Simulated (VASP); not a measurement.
# WSe2: the band gap, functional by functional, part 3 of 3

How does the band gap of WSe2 depend on the functional? The starting structure is a measured crystal structure from the Crystallography Open Database. The atoms were first relaxed with LDA in that cell, in a run that isn't shown, and the relaxed structure is the one below. Meshes and data sets differ where the inputs say so.

VASP 6.6.1.

Results so far: LDA 0.918 eV; PBE 0.981 eV; r2SCAN 1.097 eV; TB-mBJ 1.177 eV; LDA + spin-orbit coupling 0.841 eV; r2SCAN + spin-orbit coupling 1.021 eV.

The database entry behind the starting cell differs from later determinations by our own check (a about 0.2 % long), so it need not match the best structure at ambient conditions.

### Step 8. Bands with TB-mBJ + spin-orbit coupling

Level of this step: TB-mBJ, spin-orbit coupling; plane waves and PAW (W, Se) (VASP).

INCAR reads:

```
SYSTEM = WSe2
PREC = Accurate
ENCUT = 350
EDIFF = 1E-06
NELM = 150
ISMEAR = 0
SIGMA = 0.03
LREAL = .FALSE.
ALGO = Normal
METAGGA = MBJ
LASPH = .TRUE.
LNONCOLLINEAR = .TRUE.
MAGMOM = 0 0 0 0 0 0 0 0 0 0 0 0 0 0 0 0 0 0
NBANDS = 48
GGA_COMPAT = .FALSE.
LSORBIT = .TRUE.
LMAXMIX = 4
LORBIT = 11
LWAVE = .FALSE.
LCHARG = .FALSE.
KPAR = 16
```

POSCAR reads:

```
WSe2
1.0
    3.2900000000      0.0000000000      0.0000000000
   -1.6450000000      2.8492235785      0.0000000000
    0.0000000000      0.0000000000     12.9700000000
W Se
2 4
Direct
    0.6666666667      0.3333333333      0.7500000000
    0.3333333333      0.6666666667      0.2500000000
    0.6666666667      0.3333333333      0.3775150786
    0.3333333333      0.6666666667      0.8775150786
    0.6666666667      0.3333333333      0.1224849214
    0.3333333333      0.6666666667      0.6224849214
```

KPOINTS reads:

```
Automatic mesh
0
Gamma
9 9 2
0 0 0
```

KPOINTS_OPT reads:

```
Line mode
8
Line-mode
Reciprocal
  0.00000000   0.00000000   0.00000000 GAMMA
  0.50000000   0.00000000   0.00000000 M

  0.50000000   0.00000000   0.00000000 M
  0.33333333   0.33333333   0.00000000 K

  0.33333333   0.33333333   0.00000000 K
  0.00000000   0.00000000   0.00000000 GAMMA

  0.00000000   0.00000000   0.00000000 GAMMA
  0.00000000   0.00000000   0.50000000 A

  0.00000000   0.00000000   0.50000000 A
  0.50000000   0.00000000   0.50000000 L

  0.50000000   0.00000000   0.50000000 L
  0.33333333   0.33333333   0.50000000 H

  0.33333333   0.33333333   0.50000000 H
  0.00000000   0.00000000   0.50000000 A

  0.50000000   0.00000000   0.50000000 L
  0.50000000   0.00000000   0.00000000 M

  0.33333333   0.33333333   0.00000000 K
  0.33333333   0.33333333   0.50000000 H
```

Potentials, in the order of the species: W and Se (PBE family, release 64).

Launch:

```sh
$ mpirun -np 16 vasp_ncl
```

Output:

```text
[... set-up lines as in an earlier step ...]
 entering main loop
       N       E                     dE             d eps       ncg     rms          rms(c)
DAV:   1     0.232937251040E+04    0.23294E+04   -0.12286E+04  2304   0.956E+02
DAV:   2     0.215090098841E+04   -0.17847E+03   -0.17057E+03  3008   0.229E+02
DAV:   3     0.213832912047E+04   -0.12572E+02   -0.12425E+02  2856   0.627E+01
DAV:   4     0.213800140498E+04   -0.32772E+00   -0.32570E+00  3264   0.981E+00
[...]
DAV:  39     0.215157714625E+04   -0.53098E-04   -0.38575E-08  1296   0.117E-03    0.211E-03
DAV:  40     0.215157713808E+04   -0.81695E-05   -0.30234E-08  1296   0.850E-04    0.217E-03
DAV:  41     0.215157713843E+04    0.35712E-06   -0.54436E-09  1272   0.522E-04
   1 F= 0.21515771E+04 E0= 0.21515771E+04  d E =-.120393E-11  mag=    -0.0000     0.0000     0.0000
 Start KPOINTS_OPT (optional k-point list driver)
k-point batch [1-24\72]
       N       E                     dE             ncg
DAV:   1     0.441652332733E+04   -0.13130E+05     2304
DAV:   2     0.771163741755E+02   -0.43394E+04     2952
DAV:   3    -0.233531374104E+03   -0.31065E+03     2896
DAV:   4    -0.242743263721E+03   -0.92119E+01     3264
DAV:   5    -0.242939298681E+03   -0.19603E+00     2960
DAV:   6    -0.242946698026E+03   -0.73993E-02     3456
DAV:   7    -0.242946813498E+03   -0.11547E-03     3000
DAV:   8    -0.242946817011E+03   -0.35131E-05     2592
DAV:   9    -0.242946817228E+03   -0.21621E-06     2104
[...]
k-point batch [49-72\72]
       N       E                     dE             ncg
DAV:   1     0.421398964905E+04   -0.18522E+05     2304
DAV:   2    -0.243185592816E+02   -0.42383E+04     2976
DAV:   3    -0.313954518021E+03   -0.28964E+03     2928
DAV:   4    -0.321220094533E+03   -0.72656E+01     3168
DAV:   5    -0.321398447701E+03   -0.17835E+00     2920
DAV:   6    -0.321404740964E+03   -0.62933E-02     3296
DAV:   7    -0.321404883556E+03   -0.14259E-03     2896
DAV:   8    -0.321404888575E+03   -0.50189E-05     2512
DAV:   9    -0.321404888869E+03   -0.29415E-06     2024
```

It took 2.3 min on 16 MPI ranks of Intel Xeon 6975P-C (Granite Rapids), shared host; peak memory 8 GiB.

OUTCAR, selected parts (step 8):

```text
  Total       90.4490850     90.4490850     81.3386258      0.0000000      0.0000000      0.0000000
  in kB     1191.9344064   1191.9344064   1071.8771416      0.0000000      0.0000000      0.0000000
  external PRESSURE =    1151.9153181 kB  Pullay stress =       0.0000000 kB

 POSITION                                       TOTAL-FORCE (eV/Angst)
 -----------------------------------------------------------------------------------
      1.64500      0.94974      9.72750        -0.000000     -0.000000     -0.000000
     -0.00000      1.89948      3.24250         0.000000      0.000000     -0.000000
      1.64500      0.94974      4.89637         0.000000     -0.000000      0.033746
     -0.00000      1.89948     11.38137        -0.000000      0.000000      0.033746
      1.64500      0.94974      1.58863         0.000000     -0.000000     -0.033746
     -0.00000      1.89948      8.07363        -0.000000      0.000000     -0.033746
 -----------------------------------------------------------------------------------
    total drift:                               -0.000000      0.000000     -0.000000

  FREE ENERGIE OF THE ION-ELECTRON SYSTEM (eV)
  ---------------------------------------------------
  free  energy   TOTEN  =      2151.5771384330 eV

  energy  without entropy=     2151.5771384330  energy(sigma->0) =     2151.57713843

 magnetization (x)
# of ion       s       p       d       tot
------------------------------------------
    1        0.000   0.000  -0.000  -0.000
    2        0.000   0.000   0.000   0.000
    3       -0.000  -0.000  -0.000  -0.000
    4        0.000   0.000   0.000   0.000
    5        0.000   0.000   0.000   0.000
    6       -0.000  -0.000  -0.000  -0.000
--------------------------------------------------
tot          0.000  -0.000  -0.000  -0.000

 magnetization (y)
# of ion       s       p       d       tot
------------------------------------------
    1        0.000  -0.000  -0.000  -0.000
    2       -0.000   0.000   0.000   0.000
    3        0.000   0.000  -0.000  -0.000
    4        0.000   0.000   0.000   0.000
    5       -0.000   0.000  -0.000  -0.000
    6        0.000   0.000   0.000   0.000
--------------------------------------------------
tot         -0.000  -0.000  -0.000  -0.000

[... 3 parts as in an earlier step ...]

[... 1 further part left out ...]
[key lines of the parts left out:]
E-fermi :   5.6515
```

TB-mBJ + spin-orbit coupling gives a least gap of 1.100 eV, and a least direct gap of 1.345 eV. The least gap is -0.077 eV from that of TB-mBJ.

### Step 9. Bands with HSE06

HSE06 mixes in a quarter of exact exchange at short range, at far higher cost; in semiconductors this cures much of the gap error, while metals seldom gain. This run uses a 5×5×2 mesh. Its starting orbitals come from a semilocal run on the same mesh, not shown.

INCAR reads:

```
SYSTEM = WSe2
PREC = Accurate
ENCUT = 350
EDIFF = 1E-06
NELM = 100
ISMEAR = 0
SIGMA = 0.03
LREAL = .FALSE.
ALGO = Normal
LHFCALC = .TRUE.
AEXX = 0.25
GGA = PE
HFSCREEN = 0.2
LASPH = .TRUE.
NBANDS = 24
PRECFOCK = Fast
LORBIT = 11
LWAVE = .FALSE.
LCHARG = .FALSE.
KPAR = 4
```

POSCAR is that of step 8.

KPOINTS reads:

```
Automatic mesh
0
Gamma
5 5 2
0 0 0
```

KPOINTS_OPT is that of step 8.

Launch:

```sh
$ mpirun -np 16 vasp_std
```

Output:

```text
[banner, memory and clock lines left out]
running   16 mpi-ranks, on    1 nodes
[...]
[... a notice as in an earlier step ...]

 LDA part: xc-table for (Slater+PW92), standard interpolation
 found WAVECAR, reading the header
 POSCAR, INCAR and KPOINTS ok, starting setup
[...]
reading WAVECAR
 the WAVECAR file was read successfully
 initial charge from wavefunction
 entering main loop
       N       E                     dE             d eps       ncg     rms          rms(c)
DAV:   1    -0.519305717360E+02   -0.51931E+02   -0.27779E+00   488   0.131E+01    0.944E+00
DAV:   2    -0.519265107272E+02    0.40610E-02   -0.91908E-02   544   0.165E+00    0.548E+00
DAV:   3    -0.519228123674E+02    0.36984E-02   -0.24247E-02   624   0.806E-01    0.308E+00
DAV:   4    -0.519201568799E+02    0.26555E-02   -0.36283E-03   592   0.346E-01    0.183E+00
[...]
DAV:  10    -0.519196079113E+02   -0.22628E-05   -0.17681E-06   360   0.931E-03    0.564E-02
DAV:  11    -0.519196094092E+02   -0.14978E-05   -0.62546E-07   312   0.527E-03    0.323E-02
DAV:  12    -0.519196103202E+02   -0.91099E-06   -0.27110E-07   320   0.323E-03
   1 F= -.51919610E+02 E0= -.51919610E+02  d E =-.228840E-11
 Start KPOINTS_OPT (optional k-point list driver)
k-point batch [1-10\72]
       N       E                     dE             ncg
DAV:   1     0.168775289722E+04   -0.47248E+04      480
DAV:   2    -0.210830776427E+03   -0.18986E+04      616
DAV:   3    -0.447578803890E+03   -0.23675E+03      592
DAV:   4    -0.458524334571E+03   -0.10946E+02      688
[...]
DAV:   8    -0.459178643096E+03   -0.86685E-04      568
DAV:   9    -0.459178649614E+03   -0.65174E-05      440
DAV:  10    -0.459178650190E+03   -0.57656E-06      400
[...]
k-point batch [71-72\72]
       N       E                     dE             ncg
DAV:   1     0.950528783070E+04   -0.20463E+04       96
DAV:   2     0.916583702670E+04   -0.33945E+03      112
DAV:   3     0.912456226918E+04   -0.41275E+02      128
DAV:   4     0.912316543999E+04   -0.13968E+01      128
DAV:   5     0.912313589489E+04   -0.29545E-01      128
DAV:   6     0.912313500593E+04   -0.88896E-03      112
DAV:   7     0.912313496612E+04   -0.39810E-04      120
DAV:   8     0.912313496410E+04   -0.20178E-05      104
DAV:   9     0.912313496403E+04   -0.71674E-07       80
```

Run time: 7.5 min. Hardware: 16 MPI ranks; peak memory 4.9 GiB.

OUTCAR, selected parts (step 9):

```text
 POSITION                                       TOTAL-FORCE (eV/Angst)
 -----------------------------------------------------------------------------------
      1.64500      0.94974      9.72750         0.000000     -0.000000      0.000000
     -0.00000      1.89948      3.24250        -0.000000      0.000000      0.000000
      1.64500      0.94974      4.89637        -0.000000     -0.000000     -0.171497
     -0.00000      1.89948     11.38137         0.000000      0.000000     -0.171497
      1.64500      0.94974      1.58863        -0.000000     -0.000000      0.171497
     -0.00000      1.89948      8.07363         0.000000      0.000000      0.171497
 -----------------------------------------------------------------------------------
    total drift:                                0.000001      0.000001     -0.000004

  FREE ENERGIE OF THE ION-ELECTRON SYSTEM (eV)
  ---------------------------------------------------
  free  energy   TOTEN  =       -51.9196103202 eV

  energy  without entropy=      -51.9196103202  energy(sigma->0) =      -51.91961032

[... 1 part as in an earlier step ...]

[... 2 further parts left out ...]
[key lines of the parts left out:]
E-fermi :   5.0829
```

HSE06 gives a least gap of 1.482 eV, and a least direct gap of 1.925 eV. The least gap is +0.564 eV from that of LDA, on another mesh, which alone can move a gap by some hundredths of an eV.

### Step 10. All runs side by side

```tsv
level	gap (eV)	least direct gap (eV)	mesh	core minutes
LDA	0.918	1.475	9×9×2	3.04
PBE	0.981	1.48	9×9×2	3.31
r2SCAN	1.097	1.604	9×9×2	10.1
TB-mBJ	1.177	1.566	9×9×2	15.5
LDA + spin-orbit coupling	0.841	1.264	9×9×2	12.5
r2SCAN + spin-orbit coupling	1.021	1.391	9×9×2	45.9
TB-mBJ + spin-orbit coupling	1.1	1.345	9×9×2	36.3
HSE06	1.482	1.925	5×5×2	119.0
```

Core minutes are wall time times ranks of the run shown, on a shared host.

### Step 11. Results

```json
{"gap, LDA": "0.918 eV", "gap, PBE": "0.981 eV", "gap, r2SCAN": "1.097 eV", "gap, TB-mBJ": "1.177 eV", "gap, LDA + spin-orbit coupling": "0.841 eV", "gap, r2SCAN + spin-orbit coupling": "1.021 eV", "gap, TB-mBJ + spin-orbit coupling": "1.100 eV", "gap, HSE06": "1.482 eV"}
```

Without spin-orbit coupling the gap of WSe2 runs from 0.918 eV (LDA) to 1.482 eV (HSE06). HSE06 gives +0.50 eV from PBE, on another mesh, which alone can move a gap by some hundredths of an eV. TB-mBJ lies -0.31 eV from HSE06, on another mesh, which alone can move a gap by some hundredths of an eV. Spin-orbit coupling changes the LDA gap by -0.077 eV. Spin-orbit coupling changes the r2SCAN gap by -0.076 eV. Spin-orbit coupling changes the TB-mBJ gap by -0.077 eV. These are gaps between Kohn-Sham or generalised Kohn-Sham levels of a static lattice, without excitons or temperature. Further runs on this material are not shown.

### Rerun on a finer frequency grid

This part doesn't show the input or log of the run discussed here.

The log of the run of G0W0 on LDA for WSe2 with 560 bands and a gap of 1.477 eV holds a warning that should have been acted on:

```text
 -----------------------------------------------------------------------------
|                                                                             |
|           W    W    AA    RRRRR   N    N  II  N    N   GGGG   !!!           |
|           W    W   A  A   R    R  NN   N  II  NN   N  G    G  !!!           |
|           W    W  A    A  R    R  N N  N  II  N N  N  G       !!!           |
|           W WW W  AAAAAA  RRRRR   N  N N  II  N  N N  G  GGG   !            |
|           WW  WW  A    A  R   R   N   NN  II  N   NN  G    G                |
|           W    W  A    A  R    R  N    N  II  N    N   GGGG   !!!           |
|                                                                             |
|     Automatic setting of frequency mesh for GW failed. Frequency mesh       |
|     properly not suitable for determining QP energies. Consider             |
|     increasing number of kpoints.                                           |
|                                                                             |
 -----------------------------------------------------------------------------
```

With NOMEGA = 40 and the range left to VASP, the grid reaches 415 eV, and near 10 eV its points lie 1.18 eV apart. Its first step, 1.34 eV, is too large beside a starting gap of 0.93 eV. The warning suggests more k points, but the grid itself can be refined on the same mesh. Unless CSHIFT is set, fewer frequencies also mean a wider broadening of the response, and a wide broadening shifts the quasiparticle levels.

The cure is more frequencies, with the end of the grid's dense part (OMEGAMAX) set by hand. CSHIFT is fixed as well, or the broadening would change with every grid. After a fresh ground state and empty bands, the GW step runs with these changes:

```diff
-NOMEGA = 40
+NOMEGA = 384
+MAXMEM = 1400
+OMEGAMAX = 30
+CSHIFT = 0.2
```

MAXMEM only caps each rank's memory. Started by `mpirun -np 16 vasp_std`, it gives these band edges in OUTCAR:

```text
 k-point   1 :       0.0000    0.0000    0.0000
  band No.  KS-energies  QP-energies   sigma(KS)   V_xc(KS)     V^pw_x(r,r')   Z            occupation Imag(sigma)
    ...
     26       6.5553       6.5375     -15.1231     -15.0994     -15.4256       0.7492       2.0000       0.0136
    ...
 k-point   5 :       0.1667    0.1667    0.0000
  band No.  KS-energies  QP-energies   sigma(KS)   V_xc(KS)     V^pw_x(r,r')   Z            occupation Imag(sigma)
    ...
     27       7.4827       7.7996     -13.1990     -13.6156      -9.4981       0.7607       0.0000      -0.0377
```

The series that tests it:

| run | NOMEGA | OMEGAMAX (eV) | CSHIFT (eV) | spacing near 10 eV (eV) | grid warning | gap (eV) | wall time |
| --- | --- | --- | --- | --- | --- | --- | --- |
| first run | 40 | default | default | 1.18 | yes | 1.477 | 3 min |
| the same again | 40 | default | default | 1.18 | yes | 1.477 | 6.1 min |
| test | 192 | 30 | 0.4 | 0.31 | no | 1.274 | 8 min |
| test | 192 | 30 | 0.2 | 0.31 | no | 1.264 | 8.5 min |
| rerun | 384 | 30 | 0.2 | 0.15 | no | 1.262 | 11 min |

Doubling the grid from 192 to 384 points moves the gap by 2 meV, and the warning is gone. Halving the broadening from 0.4 to 0.2 eV moves it by 10 meV. The rerun is thus converged in the frequency integration to about 0.02 eV. The first run was on 16 MPI ranks of Intel Xeon 6975P-C (Granite Rapids), shared host. The new runs used another build of VASP 6.6.1, on 16 MPI ranks of AMD EPYC (Zen 3) in a virtual machine, shared host.

The quasiparticle gap on this mesh is 1.26 eV, not 1.48 eV: the first grid put it 0.22 eV (17 %) too high. Anything else that rests on VASP's first quasiparticle levels still carries the first grid's error. The reruns keep the bands, response cutoff and k mesh of the first, so they say nothing about convergence in those.

[Lines on the potential files, build, host, timing and source positions are cut from VASP's logs without a mark.]

[Logs are printed without paths, hosts, clocks, repeated set-up lines and the standing remarks that a program may print on its own settings, such as how far it seeks lower states.]

[Hosts, paths, dates, database ids (printed as entryN), source tags and the programs' standing remarks are cut or masked in the printed files.]
